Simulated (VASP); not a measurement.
# MgS (Niningerite) (Fm-3m) in VASP: notebook, part 2 of 2

VASP 6.6.1. The steps go on from the part before.

### 4 Single point, RPBE+D3(BJ)

This run uses another cell than the first one, of 17.61 Å³/atom, 1.064 times its volume.

INCAR

```
SYSTEM = MgS
PREC = Accurate ; ENCUT = 520
EDIFF = 1E-6 ; ISMEAR = 0
SIGMA = 0.1 ; LREAL = .FALSE.
LASPH = .TRUE. ; NELM = 60
ALGO = Normal ; ISIF = 2
LWAVE = .FALSE. ; LCHARG = .TRUE.
GGA = RP ; IVDW = 12
LELF = .TRUE. ; LVHAR = .TRUE.
NBANDS = 11
```

KPOINTS

```
Automatic mesh
0
G
  9 9 9
  0 0 0
```

POSCAR

```
MgS
1.0
    0.0000000000      2.6016500000      2.6016500000
    2.6016500000      0.0000000000      2.6016500000
    2.6016500000      2.6016500000      0.0000000000
S Mg
1 1
Direct
    0.5000000000      0.5000000000      0.5000000000
    0.0000000000      0.0000000000      0.0000000000
```

Potentials or basis: VASP PAW PBE potentials, release 64 (S, Mg).

Run with:

```bash
$ cat potpaw_PBE.64/S/POTCAR potpaw_PBE.64/Mg/POTCAR > POTCAR
$ mpirun -np 1 vasp_std > vasp.out
```

OUTCAR:

```text
SYSTEM = MgS
   PREC = Accurate
   ENCUT = 520
   EDIFF = 1E-6
   ISMEAR = 0
   LREAL = .FALSE.
   LASPH = .TRUE.
   NELM = 60
   ISIF = 2
   GGA = RP
   IVDW = 12
 IVDW          = 12

 ion  position               nearest neighbor table
   1  0.500  0.500  0.500-   2 2.60   2 2.60   2 2.60   2 2.60   2 2.60   2 2.60
   2  0.000  0.000  0.000-   1 2.60   1 2.60   1 2.60   1 2.60   1 2.60   1 2.60

  LATTYP: Found a face centered cubic cell.
 ALAT       =     5.2033000000

  Lattice vectors:

 A1 = (   0.0000000000,   2.6016500000,   2.6016500000)
 A2 = (   2.6016500000,   0.0000000000,   2.6016500000)
 A3 = (   2.6016500000,   2.6016500000,   0.0000000000)

Analysis of symmetry for initial positions (statically):
[... 33 lines left out ...]
                                     Primitive cell

  volume of cell :      35.2190

  direct lattice vectors                    reciprocal lattice vectors
     0.000000000  2.601650000  2.601650000    -0.192185728  0.192185728  0.192185728
     2.601650000  0.000000000  2.601650000     0.192185728 -0.192185728  0.192185728
     2.601650000  2.601650000  0.000000000     0.192185728  0.192185728 -0.192185728

  length of vectors
     3.679288715  3.679288715  3.679288715     0.332875446  0.332875446  0.332875446

  position of ions in fractional coordinates (direct lattice)
[... 8 lines left out ...]
----------------------------------------------------------------------------------------

 KPOINTS: Automatic mesh

Automatic generation of k-mesh.
 Grid dimensions read from file:
 generate k-points for:    9    9    9

 Generating k-lattice:

  Cartesian coordinates                     Fractional coordinates (reciprocal lattice)
    -0.021353970  0.021353970  0.021353970     0.111111111  0.000000000  0.000000000
     0.021353970 -0.021353970  0.021353970     0.000000000  0.111111111  0.000000000
     0.021353970  0.021353970 -0.021353970     0.000000000  0.000000000  0.111111111

  Length of vectors
     0.036986161  0.036986161  0.036986161

  Shift w.r.t. Gamma in fractional coordinates (k-lattice)
     0.000000000  0.000000000  0.000000000

 Subroutine IBZKPT returns following result:
 ===========================================

 Found     35 irreducible k-points:

 Following reciprocal coordinates:
            Coordinates               Weight
  0.000000  0.000000  0.000000      1.000000
  0.111111  0.000000  0.000000      8.000000
  0.222222  0.000000  0.000000      8.000000
  0.333333  0.000000  0.000000      8.000000
  0.444444  0.000000  0.000000      8.000000
  0.111111  0.111111  0.000000      6.000000
[... 16 lines left out ...]
 -0.333333  0.333333  0.000000     12.000000
  0.444444  0.444444  0.000000      6.000000
 [... further k-points ...]
   k-points           NKPTS =     35   k-points in BZ     NKDIM =     35   number of bands    NBANDS=     11
   number of dos      NEDOS =    301   number of ions     NIONS =      2
   total plane-waves  NPLWV =  21952
   dimension x,y,z NGX =    28 NGY =   28 NGZ =   28
   dimension x,y,z NGXF=    56 NGYF=   56 NGZF=   56
   ions per type =               1   1
   NGX,Y,Z   is equivalent  to a cutoff of  12.65, 12.65, 12.65 a.u.
   NGXF,Y,Z  is equivalent  to a cutoff of  25.30, 25.30, 25.30 a.u.
 SYSTEM =  MgS
   PREC   = accura    normal or accurate (medium, high low for compatibility)
   ISTART =      0    job   : 0-new  1-cont  2-samecut
   ICHARG =      2    charge: 1-file 2-atom 10-const
   ISPIN  =      1    spin polarized calculation?
   LNONCOLLINEAR =      F non collinear calculations
   LSORBIT =      F    spin-orbit coupling
   LASPH  =      T    aspherical Exc in radial PAW
   ENCUT  =  520.0 eV  38.22 Ry    6.18 a.u.   6.84  6.84  6.84*2*pi/ulx,y,z
   NELM   =     60;   NELMIN=  2; NELMDL= -5     # of ELM steps
   EDIFF  = 0.1E-05   stopping-criterion for ELM
   LREAL  =      F    real-space projection
   EDIFFG = 0.1E-04   stopping-criterion for IOM
   NSW    =      0    number of steps for IOM
   IBRION =     -1    ionic relax: 0-MD 1-quasi-New 2-CG
[... 8 lines left out ...]
   EMIN   =  10.00;   EMAX   =-10.00  energy-range for DOS
   EFERMI =   0.00;   METHOD = LEGACY
   ISMEAR =     0;   SIGMA  =   0.10  broadening in eV -4-tet -1-fermi 0-gaus
   EFERMI_NEDOS =   21; number of points for ismear=-14 and -15
   IALGO  =     38    algorithm
   IMIX   =      4    mixing-type and parameters
     AMIX     =   0.40;   BMIX     =  1.00
     AMIX_MAG =   1.60;   BMIX_MAG =  1.00
  volume/ion in A,a.u.               =      17.61       118.83
  Fermi-wavevector in a.u.,A,eV,Ry     =   0.998878  1.887606 13.575323  0.997758
  Thomas-Fermi vector in A             =   2.131131
   LORBIT       =      0    0 simple, 1 ext, 2 COOP (PROOUT), +10 PAW based schemes
   GGA     = RP    functional components
   LHFCALC =     F    Hartree Fock is set to
   AEXX    =    0.0000 exact exchange contribution
   IVDW    =    12    specifies the selected vdW correction
   LEPSILON=     F    determine dielectric tensor
   LRPA    =     F    only Hartree local field effects (RPA)
 non-spin polarized calculation
 Gauss-broadening in eV      SIGMA  =   0.10
  energy-cutoff  :      520.00
  volume of cell :       35.22
 maximum number of plane-waves:       958
   NGX = 13   NGY = 13   NGZ = 13

 number of electron       8.0000000 magnetization

 Free energy of the ion-electron system (eV)
  ---------------------------------------------------
  ext. energy  EPLUGINS =         0.00000000
  ---------------------------------------------------
  free energy    TOTEN  =        -7.96297652 eV

  energy without entropy =       -7.96297652  energy(sigma->0) =       -7.96297652

 E-fermi :   4.2468     XC(G=0):  -9.5427

 val. band max:        3.8159624154   @ k =   0.0000   0.0000   0.0000
 cond. band min:       6.8586520309   @ k =   0.4444   0.4444   0.0000
 fundamental gap:      3.0426896155
 Fermi energy:         4.2467880198

 k-point     1 :       0.0000    0.0000    0.0000
  band No.  band energies     occupation
      1      -8.8368      2.00000
      2       3.8160      2.00000
      3       3.8160      2.00000
      4       3.8160      2.00000
      5       7.6825      0.00000
      6      11.8103      0.00000
      7      11.8103      0.00000
      8      11.8103      0.00000
      9      14.1827      0.00000
     10      14.1827      0.00000
     11      16.4525      0.00000

 k-point     2 :       0.1111    0.0000    0.0000
  band No.  band energies     occupation
      1      -8.7176      2.00000
      2       2.9692      2.00000
      3       3.7351      2.00000
      4       3.7351      2.00000
      5       8.3487      0.00000
      6      11.5313      0.00000
      7      12.0258      0.00000
      8      12.0258      0.00000
      9      13.6476      0.00000
     10      13.6476      0.00000
     11      16.7503      0.00000

 k-point     3 :       0.2222    0.0000    0.0000
  band No.  band energies     occupation
      1      -8.3872      2.00000
      2       1.4270      2.00000
      3       3.5470      2.00000
      4       3.5470      2.00000
      5       8.9021      0.00000
      6      11.8607      0.00000
      7      11.8607      0.00000
      8      11.9037      0.00000
      9      13.8483      0.00000
     10      13.8483      0.00000
     11      16.0471      0.00000
[... 267 lines left out ...]
 k-point    23 :      -0.3333    0.3333    0.0000
  band No.  band energies     occupation
      1      -7.2413      2.00000
      2       0.2297      2.00000
      3       0.5231      2.00000
      4       2.6863      2.00000
      5       8.3554      0.00000
      6      11.6095      0.00000
      7      12.8026      0.00000
      8      13.1255      0.00000
      9      15.6793      0.00000
     10      16.2859      0.00000
     11      20.6923      0.00000

 k-point    24 :       0.4444    0.4444    0.0000
  band No.  band energies     occupation
      1      -7.2374      2.00000
      2      -0.2522      2.00000
      3       2.1841      2.00000
      4       2.1841      2.00000
      5       6.8587      0.00000
      6       8.3365      0.00000
      7      15.5801      0.00000
      8      16.5223      0.00000
      9      16.9430      0.00000
     10      16.9430      0.00000
     11      20.0488      0.00000

 [... further k-points ...]

------------------------ aborting loop because EDIFF is reached ----------------------------------------

 Edisp (eV)   -2.84847

 E8    (eV) :    -1.6924

  FORCE on cell =-STRESS in cart. coord.  units (eV):
  Direction    XX          YY          ZZ          XY          YZ          ZX
  --------------------------------------------------------------------------------------
  -------------------------------------------------------------------------------------
  Total      -2.99353    -2.99353    -2.99353     0.00000    -0.00000     0.00000
  in kB    -136.18145  -136.18145  -136.18145     0.00000    -0.00000     0.00000
  external pressure =     -136.18 kB  Pullay stress =        0.00 kB

 VOLUME and BASIS-vectors are now :
 -----------------------------------------------------------------------------
  energy-cutoff  :      520.00
  volume of cell :       35.22
      direct lattice vectors                 reciprocal lattice vectors
     0.000000000  2.601650000  2.601650000    -0.192185728  0.192185728  0.192185728
     2.601650000  0.000000000  2.601650000     0.192185728 -0.192185728  0.192185728
     2.601650000  2.601650000  0.000000000     0.192185728  0.192185728 -0.192185728

 POSITION                                       TOTAL-FORCE (eV/Angst)
 -----------------------------------------------------------------------------------
      2.60165      2.60165      2.60165        -0.000000     -0.000000      0.000000
      0.00000      0.00000      0.00000         0.000000      0.000000     -0.000000
 -----------------------------------------------------------------------------------
    total drift:                                0.000000      0.000000      0.000000

  FREE ENERGIE OF THE ION-ELECTRON SYSTEM (eV)
  ---------------------------------------------------
  free  energy   TOTEN  =       -10.8114451110 eV

  energy  without entropy=      -10.8114451110  energy(sigma->0) =      -10.81144511
```

OSZICAR:

```text
N       E                     dE             d eps       ncg     rms          rms(c)
DAV:   1     0.235363983606E+02    0.23536E+02   -0.36397E+03   802   0.600E+02
DAV:   2    -0.692344403032E+01   -0.30460E+02   -0.28555E+02  1012   0.978E+01
DAV:   3    -0.834241720486E+01   -0.14190E+01   -0.14167E+01   967   0.231E+01
DAV:   4    -0.835057663745E+01   -0.81594E-02   -0.81588E-02   919   0.213E+00
DAV:   5    -0.835065192622E+01   -0.75289E-04   -0.75288E-04   932   0.198E-01    0.513E+00
DAV:   6    -0.799755535794E+01    0.35310E+00   -0.74295E-01   863   0.345E+00    0.404E+00
DAV:   7    -0.796060014960E+01    0.36955E-01   -0.23612E-01   917   0.217E+00    0.256E+00
DAV:   8    -0.796314040521E+01   -0.25403E-02   -0.19493E-02   839   0.871E-01    0.107E+00
DAV:   9    -0.796292690273E+01    0.21350E-03   -0.78076E-04   842   0.167E-01    0.379E-01
DAV:  10    -0.796297628918E+01   -0.49386E-04   -0.22940E-04   929   0.738E-02    0.538E-02
DAV:  11    -0.796297695722E+01   -0.66805E-06   -0.30413E-05   914   0.262E-02    0.347E-02
DAV:  12    -0.796297652135E+01    0.43587E-06   -0.30234E-06   932   0.924E-03
   1 F= -.10811445E+02 E0= -.10811445E+02  d E =-.202713E-11
```

stdout:

```text
POSCAR found type information on POSCAR S Mg
 POSCAR found :  2 types and       2 ions
 scaLAPACK will be used
 -----------------------------------------------------------------------------
|                                                                             |
|                                                                             |
|     You enforced a specific xc type in the INCAR file but a different [...] |
|     I HOPE YOU KNOW WHAT YOU ARE DOING!                                     |
|                                                                             |
 -----------------------------------------------------------------------------

 LDA part: xc-table for (Slater+PW92), standard interpolation
 POSCAR, INCAR and KPOINTS ok, starting setup
 FFT: planning ... GRIDC
 FFT: planning ... GRID_SOFT
 FFT: planning ... GRID
 WAVECAR not read
 entering main loop
```

It took 13 s on 1 thread of Intel Xeon 8259CL, shared host; peak memory 0.17 GiB.

What came out:

* Free energy: -10.8114 eV
* Pressure: -13.6 GPa
* Band gap on the k mesh: 3.04 eV, indirect (least direct gap 3.87 eV)
* Dispersion energy per atom: -1.424 eV

Caveat: the PAW data sets were made with another functional, which shifts forces and pressure a little.

### 5 Single point, PBE

This run uses another cell than the first one, of 17.61 Å³/atom, 1.064 times its volume.

INCAR

```
PREC = Accurate
ENCUT = 520
EDIFF = 1E-6
ISMEAR = 0
SIGMA = 0.02
LREAL = False
LASPH = True
NELM = 60
ALGO = Normal
ISIF = 2
LWAVE = False
LCHARG = False
GGA = PE
NBANDS = 11
```

KPOINTS

```
Automatic mesh
0
Gamma
  9 9 9
```

POSCAR is that of step 4.

Run with:

```bash
$ cat potpaw_PBE.64/S/POTCAR potpaw_PBE.64/Mg/POTCAR > POTCAR
$ mpirun -np 1 vasp_std > vasp.out
```

Run time: 12 s. Hardware: 1 thread of Intel Xeon 8259CL, shared host; peak memory 0.16 GiB.

It converged, with:

* Free energy: -8.5020 eV
* Pressure: 0.9 GPa
* Band gap on the k mesh: 2.91 eV, indirect (least direct gap 3.71 eV)

Levels at points of the mesh, in eV from the valence-band top:
```
           k point  band 1  band 2  band 3  band 4  band 5  band 6  band 7  band 8  band 9
(0.00, 0.00, 0.00)  -12.67    0.00    0.00    0.00    3.71    7.95    7.95    7.95   10.35
```

A k mesh can miss the band edges. PBE gaps usually lie below the measured ones, often by a third to a half.

### 6 Overview

| level | potentials or basis | cell | cutoff (eV) | smearing | second run | gap on the mesh (eV) | pressure (GPa) |
| --- | --- | --- | --- | --- | --- | --- | --- |
| LDA | VASP PAW LDA potentials, release 64 (S, Mg_sv) | a = 3.604 Å, angles 60.0°, 2 atoms | 600 | fermi-dirac 0.05 eV | valence_matched | 2.86 | 1.6 |
| PBEsol+D3(BJ) | VASP PAW PBE potentials, release 64 (S, Mg) | a = 3.679 Å, angles 60.0°, 2 atoms | 520 | gaussian 0.1 eV | - | 2.83 | -3.9 |
| RPBE+D3(BJ) | VASP PAW PBE potentials, release 64 (S, Mg) | a = 3.679 Å, angles 60.0°, 2 atoms | 520 | gaussian 0.1 eV | - | 3.04 | -13.6 |
| PBE | VASP PAW PBE potentials, release 64 (S, Mg) | a = 3.679 Å, angles 60.0°, 2 atoms | 520 | gaussian 0.02 eV | - | 2.91 | 0.9 |

Alike in all rows: task single point; no spin polarisation; k mesh 9 × 9 × 9.

Caveats: the PAW data sets were made with another functional, which shifts forces and pressure a little (some runs); the cutoff is under 1.25 times the usual one of these potentials, so pressure, stress and relaxed cells hold a basis-set (Pulay) error (some runs).

Absolute energies hang on the potentials; compare differences alone.

In VASP's log, the TOTEN of an electronic step leaves out the dispersion correction, which the final TOTEN includes.

A closer look at the VASP input:

A setting needs another look in one of the VASP runs behind these results (MgS, LDA, 9×9×9 mesh, Mg_sv; its input isn't in this part, but step 6 uses its results). ENCUT = 600 eV leaves little margin over the default cutoff (ENMAX) of the Mg_sv potential. An incomplete basis shows most in the stress, where it acts as a false pressure (Pulay stress), and so also in a relaxed cell. The usual choice for stresses is about 1.3 times the largest ENMAX.

So the calculation was run again with this line in the INCAR, and nothing else changed:

```
ENCUT = 650
```

|  | first run | second run |
| --- | --- | --- |
| pressure (GPa) | 1.65 | 1.50 |
| gap on the k mesh (eV) | 2.86 | 2.85 |

Here the changes are small in absolute terms, which could only be known by checking.

Both runs used VASP 6.6.1, the later one in a build with local bug fixes that don't change this comparison. The second took 7.4 s on one core of an Intel Xeon 6975P-C, on a shared host.
